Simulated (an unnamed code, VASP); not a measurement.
# Cross-check of GaCuSe2 between VASP and the unnamed code, part 2 of 2

Aim: how closely do two programs agree when they are given the same cell, functional and k mesh? The cell is taken from a series of runs on this material, whose earlier steps may have relaxed, scaled, displaced or heated it; both programs get it as it stands.

VASP 6.6.1 and the unnamed code.

So far: Starting point; VASP: G0W0 gap, r2SCAN.

In doubt: one-shot GW on d or f shells is unsure, so the values of those runs are not to be relied on.

## 3. The unnamed code: G0W0 gap, r2SCAN

Level of this step: the unnamed code beside VASP: G0W0 on Kohn-Sham DFT, plane waves, r2SCAN (unnamed code).

The unnamed code runs on its PAW soft_1 files.

The same cell, functional and mesh now go to the unnamed code, which takes its cutoff from its data sets.

input.yaml reads:

```yaml
crystal:
  lattice:
    - [-2.80955, 2.80955, 5.513]
    - [2.80955, -2.80955, 5.513]
    - [2.80955, 2.80955, -5.513]
  atoms:
    - { symbol: Ga, position: [0.5, 0.5, 0.0] }
    - { symbol: Ga, position: [0.25, 0.75, 0.5] }
    - { symbol: Cu, position: [0.0, 0.0, 0.0] }
    - { symbol: Cu, position: [0.75, 0.25, 0.5] }
    - { symbol: Se, position: [0.375, 0.37562, 0.50062] }
    - { symbol: Se, position: [0.62438, 0.125, 0.99938] }
    - { symbol: Se, position: [0.875, 0.87438, 0.49938] }
    - { symbol: Se, position: [0.12562, 0.625, 0.00062] }
kpoints:
  mp_grid: { grid: [4, 4, 4] }
hamiltonian:
  xc: r2scan
  pseudopotentials: { kind: paw, paw: { folder: soft_1 } }
scf:
  occupations: { method: fixed }
gw:
  n_empty_bands: 395
  ecut_chi: 100
  qp_bands: [v2, c2]
  qp_kpoints: band_edges
  screening: { model: contour_deformation }
```

Command:

```
$ dft run input.yaml --threads 2 --pin off --max-ram 73728MiB --backend cuda --events-out ev --progress --plain --runs-dir out --devices 1 --max-vram 13GiB
```

Numbers of over 12 decimals in the logs are rounded to 6 here.

The log of the run:

```text
GPUs: using 1 of 1 available (devices: 1).
Engine: dft, x86_64-unknown-linux-gnu
Pseudopotentials: kind: paw
Pseudopotential: Ga, paw, valence charge 13, recommended cutoff 500 eV (meta_gga), soft_1/Ga.paw
Pseudopotential: Cu, paw, valence charge 19, recommended cutoff 500 eV (meta_gga), soft_1/Cu.paw
Pseudopotential: Se, paw, valence charge 16, recommended cutoff 500 eV (meta_gga), soft_1/Se.paw
Functional definition: r2SCAN
  parameter k0 = 0.174
  parameter k1 = 0.065
  parameter a1 = 4.9479
  exchange = r2scan_x(k0 = k0, k1 = k1, a1 = a1)
  correlation = r2scan_c
device memory: the entry about to start is reckoned to put 3.3 GiB on a device that reports 45.6 GiB free (of which the cap on the GPU budget leaves the run 13.0 GiB)
GPU FFT provider: cuFFT
GPU libraries: cuBLAS 13.8.2, cuFFT 12.4.0, cuSOLVER 12.3.4
Crystal: 8 atoms, lattice volume = 174.069 Å³
Basis set: ecut = 500 eV, 4429 PW (Γ), exchange–correlation on 200×200×200 points (64 copies of the dense FFT grid, shifted against one another)
Bands: 77, of which v1, the nominal top of the filled ones, is band 64 counted from 1 (63 counted from 0)
Symmetry: 8 space group operations
Space group: I-42d (ITA 122), of the structure as read, at distance tolerance 5.6e-5 Å
k-points: 13 of 64 (time reversal used)
Non-local potential: Ga, projectors of the file, l = 0: 2, l = 1: 2, l = 2: 3, l = 3: 1
Non-local potential: Cu, projectors of the file, l = 0: 3, l = 1: 2, l = 2: 3, l = 3: 1
Non-local potential: Se, projectors of the file, l = 0: 2, l = 1: 2, l = 2: 3, l = 3: 1
PAW form: soft (Blöchl's): semilocal exchange-correlation on the pseudo side does not see the compensation charge
PAW frozen core: Ga, regenerated for the run's functional (the file was generated under x = pbe(κ = 0.804, μ = 0.219515), c = pbe(β = 0.066725))
PAW frozen core: Cu, regenerated for the run's functional (the file was generated under x = pbe(κ = 0.804, μ = 0.219515), c = pbe(β = 0.066725))
PAW frozen core: Se, regenerated for the run's functional (the file was generated under x = pbe(κ = 0.804, μ = 0.219515), c = pbe(β = 0.066725))
PAW one-centre angular grid: Ga, 590 points (default); XC on 160 Gauss nodes
PAW one-centre angular grid: Cu, 590 points (default); XC on 160 Gauss nodes
PAW one-centre angular grid: Se, 590 points (default); XC on 160 Gauss nodes
Initial density: superposition of atomic densities (chi_scale 0.1, normalization cell, long waves kept (reshape's long-wave potential 0.00 eV rms))
Initial wavefunctions: pseudopotential atomic-orbital guess
GPU buffer pool allocated for 125000 grid points (all kernels)
GPU transforms: local potential and band sums: pruned to the plane-wave sphere, on 50×50×50
Functional: x = r2scan, c = r2scan; τ floored in thin density (d = 2e-4 eV/Å³)
SCF iter   1: F=—  HF=-42761.337496 eV  |F-HF|=—  |Δ(HF+E_count)|=         —  Δρ=7.03e-2  dr2=5.57e0  dr2_τ=1.20e-2  ethr=3.10e-3  ⟨swp⟩=4.4  Hψ=2807  notcnv=0  defer=132
preconditioner: auto → Resta (q_TF=auto, 2.592 Å⁻¹)  ε∞=4.0  [insulator: Δε(μ)=1.063 eV  Ē_g=13.711 eV  n_scr=60 (ndim 8)  ℏωp=23.9 eV  f_vac=0.054  ε∞_Penn≈4.0]
SCF iter   2: F=—  HF=-42760.601334 eV  |F-HF|=—  |Δ(HF+E_count)|=   7.36e-1  Δρ=4.76e-2  dr2=2.04e0  dr2_τ=2.93e-2  ethr=3.10e-3  ⟨swp⟩=2.0  Hψ=2042  notcnv=0  defer=102
SCF iter   3: F=—  HF=-42760.329458 eV  |F-HF|=—  |Δ(HF+E_count)|=   2.72e-1  Δρ=2.56e-2  dr2=8.45e-1  dr2_τ=1.21e-2  ethr=1.59e-3  ⟨swp⟩=2.0  Hψ=2024  notcnv=0  defer=134
SCF iter   4: F=—  HF=-42760.193400 eV  |F-HF|=—  |Δ(HF+E_count)|=   1.36e-1  Δρ=1.03e-2  dr2=1.34e-1  dr2_τ=8.63e-4  ethr=6.60e-4  ⟨swp⟩=2.0  Hψ=1319  notcnv=0  defer=137
SCF iter   5: F=—  HF=-42760.193513 eV  |F-HF|=—  |Δ(HF+E_count)|=   1.13e-4  Δρ=3.16e-3  dr2=1.51e-2  dr2_τ=2.37e-4  ethr=1.05e-4  ⟨swp⟩=2.0  Hψ=1409  notcnv=0  defer=140
SCF iter   6: F=—  HF=-42760.187626 eV  |F-HF|=—  |Δ(HF+E_count)|=   5.89e-3  Δρ=1.46e-3  dr2=2.89e-3  dr2_τ=5.27e-5  ethr=1.18e-5  ⟨swp⟩=2.2  Hψ=1410  notcnv=0  defer=143
SCF iter   7: F=—  HF=-42760.187906 eV  |F-HF|=—  |Δ(HF+E_count)|=   2.80e-4  Δρ=4.67e-4  dr2=2.97e-4  dr2_τ=5.40e-6  ethr=2.26e-6  ⟨swp⟩=2.5  Hψ=1285  notcnv=0  defer=143
SCF iter   8: F=—  HF=-42760.188021 eV  |F-HF|=—  |Δ(HF+E_count)|=   1.15e-4  Δρ=3.68e-4  dr2=1.23e-4  dr2_τ=3.77e-6  ethr=2.32e-7  ⟨swp⟩=2.0  Hψ=1640  notcnv=0  defer=111
SCF iter   9: F=—  HF=-42760.187996 eV  |F-HF|=—  |Δ(HF+E_count)|=   2.55e-5  Δρ=1.21e-4  dr2=1.19e-5  dr2_τ=3.82e-7  ethr=9.62e-8  ⟨swp⟩=2.3  Hψ=1623  notcnv=0  defer=89
SCF iter  10: F=—  HF=-42760.187999 eV  |F-HF|=—  |Δ(HF+E_count)|=   3.73e-6  Δρ=1.21e-5  dr2=2.23e-7  dr2_τ=1.00e-8  ethr=9.33e-9  ⟨swp⟩=1.3  Hψ=1109  notcnv=0  defer=89
SCF iter  11: F=—  HF=-42760.187999 eV  |F-HF|=—  |Δ(HF+E_count)|=   1.71e-7  Δρ=1.29e-5  dr2=1.90e-7  dr2_τ=2.57e-9  ethr=7.81e-11  ⟨swp⟩=9.5  Hψ=4340  notcnv=0
[...]
NSCF: frozen V_eff on 13 k-points
the band table was solved once the SCF had ended and its energy, with any forces and stress, was formed, with the checks that follow a solve (3724 applications of the Hamiltonian). They found nothing against the state; the energy, forces and stress were not computed again (output.eigenvalues in the input reference)
device memory: the entry about to start is reckoned to put 3.8 GiB on a device that reports 45.7 GiB free (of which the cap on the GPU budget leaves the run 13.0 GiB)
NSCF: frozen V_eff on 13 k-points
G₀W₀ screening: q 1/13
[... further progress lines ...]
device memory: the entry about to start is reckoned to put 0.8 GiB on a device that reports 46.1 GiB free (of which the cap on the GPU budget leaves the run 13.0 GiB)
NSCF: frozen V_eff on 1 k-points
device memory: the entry about to start is reckoned to put 0.8 GiB on a device that reports 44.2 GiB free (of which the cap on the GPU budget leaves the run 13.0 GiB)
NSCF: frozen V_eff on 1 k-points
SCF converged after 12 iterations
Free energy (F): -42760.187999 eV
Harris-Foulkes:  -42760.187999 eV  (|F-HF|=2.96e-8)
Internal energy: -42760.187999 eV  (E = F + TS)
E sigma→0 (E₀):  -42760.187999 eV
Fermi energy:    8.346851 eV
--- Per-component energies (eV) ---
  E_band       = -2774.330718
  E_kinetic    = 1185.046329
  E_local      = -25710.021883  (includes V_loc(G=0)·N_el)
  E_nonlocal   = 219.369201
  E_hartree    = 12711.040704
  E_xc         = -560.817075
  E_vxc        = -682.064223  (∫ρ·V_xc dr)
  E_paw        = -16259.733564  (= ΣΔE_a)
  E_vpaw       = -3245.304827  (= ΣTr[D̂ρ^β])
  E_aug_tail   = 0.000855  (compensation charges beyond the density's cutoff)
  E_vtau       = 36.540580  (kinetic-family band-sum trace: ∫τ·v_τ [+ j·A + Jᵃ·Aᵃ] dr)
  E_ewald      = -14336.105182
  E_core_change = -8.967384  (= ΣΔE_core)
  E_smearing   = -0.000000  (= −TS)
  E_closure    = 0.000000  (closes the sum)
  Σ components = -42760.187999   (vs F -42760.187999, Δ=0.00e0)
--- Band table (eV; the first three rows and the last of 13) ---
  k-point 0: bands = [... 60 lower, 6.8649, 8.2165, 8.2165, 8.3469, 8.9791, 10.4982, 10.8687, 12.6431, ... 9 higher]
  k-point 1: bands = [... 60 lower, 7.0851, 7.1573, 7.7444, 8.0638, 10.3348, 10.8343, 11.8751, 12.3238, ... 9 higher]
  k-point 2: bands = [... 60 lower, 7.5459, 7.5459, 7.8527, 7.8527, 9.8389, 9.8389, 12.0496, 12.0496, ... 9 higher]
  k-point 12: bands = [... 60 lower, 7.1640, 7.1640, 7.4500, 7.4500, 10.4435, 10.4435, 10.5570, 10.5570, ... 9 higher]
--- G₀W₀: contour deformation, 8 samples at zero and on the imaginary axis and 2 off it, 64 q-points, 395 empty bands' worth ---
  eigenvalues of the whole cell's RPA ε∞ on this k-mesh (on a slab, of 1 + 4πα/V) = 11.9187, 11.9187, 14.3967; static W/v taken at q = 0 is 0.079086
  bands read: the sum over 459 bands ends inside a degenerate multiplet in 4 slots, whose members it reads at an even weight; the widest, k=2: bands 459 to 460 (counted from 1) at 1/2 each
  gw.qp_kpoints: band_edges: 8 of 13 stored k-points solved, in 1 pass; an edge of the gap read off the rows below is read off those points alone
    valence top: of the k-points left out ik 10 came nearest to being solved in a further pass, in band 64 (counted from 1, as in the quasiparticle table): it holds the edge there only if its correction is more favourable than any solved in that band by at least 0.510 eV; those differ by 0.036 eV
    conduction bottom: of the k-points left out ik 7 came nearest to being solved in a further pass, in band 66 (counted from 1, as in the quasiparticle table): it holds the edge there only if its correction is more favourable than any solved in that band by at least 1.055 eV; those differ by 0.297 eV
    ik  band        ε_KS         Σx   Σc(E_QP)       V_xc       Z   E_QP_lin       E_QP  E_QP is
     0    63      8.2165   -32.2974     4.6387   -27.5659  0.6987     8.1232     8.1237  root
     0    64      8.3469   -32.6959     4.7248   -27.8837  0.6979     8.2591     8.2595  root
     0    65      8.9791   -10.9030    -3.4759   -14.6687  0.7671     9.2747     9.2689  root
     0    66     10.4982    -9.4687    -3.2424   -12.7865  0.7659    10.5739    10.5736  root
     1    63      7.7444   -34.9459     5.7861   -29.0468  0.6736     7.6306     7.6314  root
     1    64      8.0638   -32.6357     4.8847   -27.6416  0.6937     7.9538     7.9545  root
     1    65     10.3348   -12.2032    -3.4756   -16.0515  0.7521    10.7194    10.7075  root
     1    66     10.8343   -11.5590    -3.4266   -15.2844  0.7532    11.1397    11.1331  root
     2    63      7.8527   -34.0512     5.4807   -28.4475  0.6824     7.7288     7.7297  root
     2    64      7.8527   -34.0512     5.4807   -28.4475  0.6824     7.7288     7.7297  root
     2    65      9.8389   -11.5183    -3.4157   -15.2719  0.7596    10.1856    10.1768  root
     2    66      9.8389   -11.5183    -3.4157   -15.2719  0.7596    10.1856    10.1768  root
     3    63      7.7450   -33.4818     5.2684   -28.1069  0.6830     7.6378     7.6385  root
     3    64      8.1133   -33.0578     5.0014   -27.9530  0.6913     8.0092     8.0098  root
     3    65     10.2454   -12.6879    -3.3177   -16.3606  0.7528    10.6106    10.6004  root
     3    66     11.1669   -11.9381    -3.5708   -15.8639  0.7470    11.5327    11.5220  root
     6    63      7.8881   -33.8338     5.3002   -28.4256  0.6853     7.7794     7.7801  root
     6    64      7.9377   -33.6794     5.2786   -28.2918  0.6853     7.8280     7.8287  root
     6    65     10.0054   -11.1245    -3.5398   -15.0029  0.7593    10.3530    10.3441  root
     6    66     10.7310   -11.9259    -3.4144   -15.6670  0.7520    11.0660    11.0577  root
     9    63      7.3264   -36.7834     6.4153   -30.2729  0.6577     7.2306     7.2312  root
     9    64      7.9203   -33.4172     5.1974   -28.1092  0.6866     7.8090     7.8097  root
     9    65     10.5338   -12.6205    -3.3664   -16.3638  0.7500    10.9228    10.9106  root
     9    66     10.7394   -11.6246    -3.4379   -15.3770  0.7528    11.0615    11.0539  root
    11    63      7.4920   -35.7544     6.0457   -29.6087  0.6660     7.3914     7.3920  root
    11    64      7.4920   -35.7544     6.0457   -29.6087  0.6660     7.3914     7.3920  root
    11    65     10.5381   -12.0755    -3.4978   -15.9462  0.7519    10.9229    10.9110  root
    11    66     10.5381   -12.0755    -3.4978   -15.9462  0.7519    10.9229    10.9110  root
    12    63      7.4500   -36.2527     6.2518   -29.8929  0.6639     7.3412     7.3419  root
    12    64      7.4500   -36.2527     6.2518   -29.8929  0.6639     7.3412     7.3419  root
    12    65     10.4435   -13.3779    -3.0639   -16.7958  0.7501    10.8076    10.7975  root
    12    66     10.4435   -13.3779    -3.0639   -16.7958  0.7501    10.8076    10.7975  root
```

It took 74 s on 1 × NVIDIA H100 80GB HBM3 (shared by up to 6 runs) with 2 threads of AMD EPYC 7R13 (Zen 3), shared host; peak memory 2.4 GiB.

## 4. Side by side

Known differences besides the potentials themselves: VASP keeps PBE cores, the unnamed code makes them for the functional; fixed occupations in the unnamed code, narrow Gaussian smearing in VASP; the data sets hold 128 valence electrons in the unnamed code (on its PAW soft_1 files) and 88 in VASP; the unnamed code integrates over frequency by contour deformation, VASP on a grid of NOMEGA points; the unnamed code's G0W0 levels solve the quasiparticle equation, VASP's are linearised. Total energies have different zeros and are not compared.

Both answers:

| quantity | unnamed code | VASP | difference |
| --- | --- | --- | --- |
| G0W0 gap on the mesh (eV) | 1.01 | 1.48 | -0.47 |
| Kohn-Sham gap under it (eV) | 0.63 | 0.61 | +0.02 |

VASP's log warns that its frequency grid doesn't suit quasiparticle energies on this mesh.

## 5. Summary of results

```
difference in G0W0 gap on the mesh (G0W0 gap, r2SCAN) : -0.47 eV
```

The difference in G0W0 gap on the mesh is -0.47 eV (G0W0 gap, r2SCAN). The data sets hold unlike numbers of valence electrons (128 in the unnamed code and 88 in VASP), so part of the differences may come from the potentials. What causes the difference of the G0W0 gap, r2SCAN pair stays open here. Such differences can come from data sets, numerical settings and the points named under the comparisons, not from the functional's error against experiment.

## Going back to the frequency grid

The run discussed here is shown in an earlier part, not in this one.

The log of VASP's G0W0 run flags a fault:

```text
 -----------------------------------------------------------------------------
|                                                                             |
|           W    W    AA    RRRRR   N    N  II  N    N   GGGG   !!!           |
|           W    W   A  A   R    R  NN   N  II  NN   N  G    G  !!!           |
|           W    W  A    A  R    R  N N  N  II  N N  N  G       !!!           |
|           W WW W  AAAAAA  RRRRR   N  N N  II  N  N N  G  GGG   !            |
|           WW  WW  A    A  R   R   N   NN  II  N   NN  G    G                |
|           W    W  A    A  R    R  N    N  II  N    N   GGGG   !!!           |
|                                                                             |
|     Automatic setting of frequency mesh for GW failed. Frequency mesh       |
|     properly not suitable for determining QP energies. Consider             |
|     increasing number of kpoints.                                           |
|                                                                             |
 -----------------------------------------------------------------------------
```

With NOMEGA = 64 and the range left to VASP, the grid reaches 234 eV, and near 10 eV its points lie 1.15 eV apart. Its first step, 1.23 eV, is too large beside a starting gap of 0.61 eV. The warning suggests more k points, but the grid itself can be refined on the same mesh. A coarse grid also brings a wide broadening, because the default CSHIFT goes as OMEGAMAX/NOMEGA, and that shifts the quasiparticle levels.

The cure is more frequencies, with the end of the grid's dense part (OMEGAMAX) set by hand. CSHIFT is fixed as well, or the broadening would change with every grid. After a fresh ground state and empty bands, the GW step runs with these changes:

```diff
-NOMEGA = 64
+NOMEGA = 384
+MAXMEM = 1400
+OMEGAMAX = 30
+CSHIFT = 0.2
```

MAXMEM only caps each rank's memory. Started by `mpirun -np 32 vasp_std`, it gives these band edges in OUTCAR:

```text
 k-point   1 :       0.0000    0.0000    0.0000
  band No.  KS-energies  QP-energies   sigma(KS)   V_xc(KS)     V^pw_x(r,r')   Z            occupation Imag(sigma)
    ...
     44       3.8115       3.7052     -22.5779     -22.4260     -27.2070       0.6999       2.0000       0.0663
     45       4.4231       4.7624     -10.7635     -11.2048      -7.4550       0.7687       0.0000      -0.0441
```

One finer run alone wouldn't show convergence, so it is part of a series:

| run | NOMEGA | OMEGAMAX (eV) | CSHIFT (eV) | spacing near 10 eV (eV) | grid warning | gap (eV) |
| --- | --- | --- | --- | --- | --- | --- |
| first run | 64 | default | default | 1.15 | yes | 1.478 |
| the same again | 64 | default | default | 1.15 | yes | 1.478 |
| test | 192 | 30 | 0.4 | 0.24 | no | 1.110 |
| test | 192 | 30 | 0.2 | 0.24 | no | 1.064 |
| rerun | 384 | 30 | 0.2 | 0.15 | no | 1.057 |
| test | 384 | 30 | 0.1 | 0.15 | no | 1.035 |

Doubling the grid from 192 to 384 points moves the gap by 7 meV, and the warning is gone. Halving the broadening from 0.4 to 0.2 eV moves it by 46 meV, and halving it again by 22 meV. So the frequency integration is now good to about 0.06 eV. The first run was on 16 MPI ranks of AMD EPYC 7R43 (Zen 3), shared host. The new runs used another build of VASP 6.6.1, on 32 MPI ranks of AMD EPYC (Zen 4) in a virtual machine, shared host.

The quasiparticle gap on this mesh is 1.06 eV, not 1.48 eV: the first grid put it 0.42 eV (40 %) too high. The GW correction to the starting gap is +0.45 eV in place of +0.87 eV. Anything else that rests on VASP's first quasiparticle levels still carries the first grid's error. The reruns keep the bands, response cutoff and k mesh of the first, so they say nothing about convergence in those.

Beside the unnamed code, whose run is unchanged:

| quantity (eV) | unnamed code | VASP, first | VASP, rerun | difference, first | difference, rerun |
| --- | --- | --- | --- | --- | --- |
| G0W0 gap | 1.01 | 1.48 | 1.06 | -0.47 | -0.05 |

The two programs' G0W0 gaps were 0.47 eV apart, and now are 0.05 eV apart. Most of the first difference came from VASP's frequency grid.

[Lines on the potential files, build, host, timing and source positions are cut from VASP's logs without a mark.]

[Logs are printed without paths, hosts, clocks, repeated set-up lines and the standing remarks that a program may print on its own settings, such as how far it seeks lower states.]

[Hosts, paths, dates, database ids (printed as entryN), source tags and the programs' standing remarks are cut or masked in the printed files.]

[VASP runs that did not converge can be left out without a line of their own.]
